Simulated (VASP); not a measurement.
# YTiO3 with r2SCAN: from relaxation to properties

What structure and properties does r2SCAN give YTiO3, and how near are they to the measured ones? The steps: full relaxation (r2SCAN), single point with fields (r2SCAN), band structure (r2SCAN), density of states (r2SCAN), volume scan with r2SCAN, fit for r2SCAN, independent-particle dielectric function (r2SCAN) and bands along the symmetry lines (TB-mBJ). The start is a cell from a database of measured crystal structures.

Calculated with VASP 6.6.1; r2SCAN, no spin polarisation; plane waves and PAW (Y_sv, Ti_sv, O), in the first sound run; inputs show where later runs differ.

Experimental background.

For YTiO3, orthorhombic perovskite (GdFeO3-type) (single crystal, ferromagnetic phase, 20 K), “Spin resolved electron density study of YTiO3 in its ferromagnetic phase: signature of orbital ordering” (2019, pmc:6760435) gives, by synchrotron single-crystal X-ray diffraction: lattice constant a (a, Pnma setting) 5.69 ± 0.0001 Å; lattice constant b (b, Pnma setting) 7.583 ± 0.002 Å; lattice constant c (c, Pnma setting) 5.318 ± 0.001 Å.

Most raw output is cut from this account.

## 1. Set-up

Before any relaxation, the start is as follows. The structure is orthorhombic, space group Pnma (No. 62). Conventional cell: a = 5.689 Å, b = 7.609 Å, c = 5.335 Å, α = 90.00°, β = 90.00°, γ = 90.00°. Nearest to Y lie 8 O at 2.23 to 2.69 Å. Nearest to Ti lie 6 O at 2.02 to 2.08 Å. O has 2 Ti at 2.02 Å and 2 Y at 2.23 to 2.31 Å nearest. O has 2 Ti at 2.03 to 2.08 Å and 3 Y at 2.28 to 2.69 Å nearest. Farther neighbours and most contacts between anions are not listed.

## 2. Full relaxation (r2SCAN)

Properties are meant for the cell that this level of theory prefers, so cell and atoms are relaxed first (ISIF = 3) until forces and stress are small; EDIFFG sets the threshold. r2SCAN adds the kinetic-energy density, costs more than a GGA and is run with LASPH.

File INCAR:

```
SYSTEM = YTiO3
PREC = Accurate
ENCUT = 520
EDIFF = 1E-06
NELM = 100
ISMEAR = 0
SIGMA = 0.05
LREAL = .FALSE.
ALGO = Normal
METAGGA = R2SCAN
LASPH = .TRUE.
NBANDS = 102
LORBIT = 11
LWAVE = .FALSE.
LCHARG = .FALSE.
KPAR = 8
IBRION = 2
NSW = 60
ISIF = 3
EDIFFG = -0.01
```

File POSCAR:

```
YTiO3
1.0
    5.6890000000      0.0000000000      0.0000000000
    0.0000000000      7.6094000000      0.0000000000
    0.0000000000      0.0000000000      5.3350000000
Y Ti O
4 4 12
Direct
    0.0734100000      0.2500000000      0.9789300000
    0.4265900000      0.7500000000      0.4789300000
    0.5734100000      0.2500000000      0.5210700000
    0.9265900000      0.7500000000      0.0210700000
    0.5000000000      0.0000000000      0.0000000000
    0.0000000000      0.0000000000      0.5000000000
    0.0000000000      0.5000000000      0.5000000000
    0.5000000000      0.5000000000      0.0000000000
    0.4575000000      0.2500000000      0.1209000000
    0.0425000000      0.7500000000      0.6209000000
    0.9575000000      0.2500000000      0.3791000000
    0.5425000000      0.7500000000      0.8791000000
    0.3094100000      0.0582400000      0.6902800000
    0.1905900000      0.9417600000      0.1902800000
    0.8094100000      0.4417600000      0.8097200000
    0.6905900000      0.5582400000      0.3097200000
    0.6905900000      0.9417600000      0.3097200000
    0.8094100000      0.0582400000      0.8097200000
    0.1905900000      0.5582400000      0.1902800000
    0.3094100000      0.4417600000      0.6902800000
```

File KPOINTS:

```
Automatic mesh
0
Gamma
5 4 5
0 0 0
```

The projector-augmented-wave data sets are Y_sv, Ti_sv and O (PBE family, release 64).

Launch:

```bash
mpirun -np 8 vasp_std
```

Run time: 25 min. Hardware: 8 MPI ranks of Intel Xeon 6975P-C (Granite Rapids), shared host; peak memory 5.6 GiB; 3.4 h of CPU time.

This run has no spin polarisation, although Ti can carry a moment. The PAW data sets were made with PBE, which is usual practice but a small mismatch for other functionals. The run keeps the 8 symmetry operations of its start, so it cannot find a distortion of lower symmetry.

The steps of the relaxation:

| step | energy less that of the first step (eV) | largest force (eV/Å) | pressure (GPa) | volume (Å³) |
| --- | --- | --- | --- | --- |
| 1 | 0.0000 | 0.4649 | -1.48 | 230.95 |
| 2 | -0.0896 | 0.2494 | 1.46 | 227.40 |
| 3 | -0.0912 | 0.2394 | 1.95 | 226.86 |
| 4 | -0.1237 | 0.1370 | -0.70 | 229.62 |
| 5 | -0.1255 | 0.1378 | -0.23 | 229.11 |
| 6 | -0.1342 | 0.0827 | -0.12 | 228.94 |
| 7 | -0.1357 | 0.0535 | -0.03 | 228.82 |
| 8 | -0.1373 | 0.0119 | 0.10 | 228.69 |
| 9 | -0.1375 | 0.0226 | 0.17 | 228.63 |
| 10 | -0.1377 | 0.0264 | -0.23 | 229.07 |
| 11 | -0.1378 | 0.0254 | -0.09 | 228.93 |
| 12 | -0.1380 | 0.0127 | -0.04 | 228.87 |
| 13 | -0.1381 | 0.0079 | -0.01 | 228.84 |

| conventional cell, symmetrised | before | after | change |
| --- | --- | --- | --- |
| a (Å) | 5.689 | 5.656 | -0.6 % |
| b (Å) | 7.609 | 7.628 | +0.2 % |
| c (Å) | 5.335 | 5.304 | -0.6 % |
| volume (Å³/atom) | 11.55 | 11.44 | -0.9 % |

The atoms that moved most (Å, as changes of fractional coordinates times the final cell):

| atom | dx | dy | dz | length |
| --- | --- | --- | --- | --- |
| O10 | -0.028 | 0.000 | -0.052 | 0.059 |
| O12 | -0.028 | 0.000 | 0.052 | 0.059 |
| O11 | 0.028 | 0.000 | 0.052 | 0.059 |
| O9 | 0.028 | 0.000 | -0.052 | 0.059 |
| O20 | -0.043 | 0.009 | -0.003 | 0.044 |
| O13 | -0.043 | -0.009 | -0.003 | 0.044 |
| O19 | 0.043 | -0.009 | -0.003 | 0.044 |
| O14 | 0.043 | 0.009 | -0.003 | 0.044 |

Final coordinates:

```xyz
20
Lattice="5.6561 0.0000 0.0000 0.0000 7.6277 0.0000 0.0000 0.0000 5.3043" Properties=species:S:1:pos:R:3 pbc="T T T"
Y     0.4165    1.9069    5.2004
Y     2.4115    5.7208    2.5483
Y     3.2446    1.9069    2.7560
Y     5.2395    5.7208    0.1039
Ti    2.8280    0.0000    0.0000
Ti    0.0000    0.0000    2.6521
Ti    0.0000    3.8138    2.6521
Ti    2.8280    3.8138    0.0000
O     2.6155    1.9069    0.5896
O     0.2125    5.7208    3.2418
O     5.4435    1.9069    2.0625
O     3.0406    5.7208    4.7147
O     1.7072    0.4349    3.6586
O     1.1208    7.1928    1.0065
O     4.5353    3.3789    4.2978
O     3.9489    4.2487    1.6457
O     3.9489    7.1928    1.6457
O     4.5353    0.4349    4.2978
O     1.1208    4.2487    1.0065
O     1.7072    3.3789    3.6586
```

This step gave:

```yaml
electrons: 164
bands: 102
irreducible_k_points: 27
symmetry_operations: 8
free_energy_toten: -274.8703 eV
energy_at_zero_smearing: -274.8611 eV
fermi_energy: 8.174 eV
pressure: -0.007456 GPa
metallic: yes
scf_cycles_over_all_ionic_steps: 114
```

It ends with a largest force of 0.008 eV/Å and a pressure of -0.01 GPa. The volume lies -0.9 % from that of the database's start, which holds the thermal and zero-point expansion of its experiment.

(Continued.)

[Lines on the potential files, build, host, timing and source positions are cut from VASP's logs without a mark.]

[Logs are printed without paths, hosts, clocks, repeated set-up lines and the standing remarks that a program may print on its own settings, such as how far it seeks lower states.]

[Hosts, paths, dates, database ids (printed as entryN), source tags and the programs' standing remarks are cut or masked in the printed files.]

[In band tables of VASP the shares of atoms and orbitals are scaled to a sum of 1 inside the atoms' spheres.]
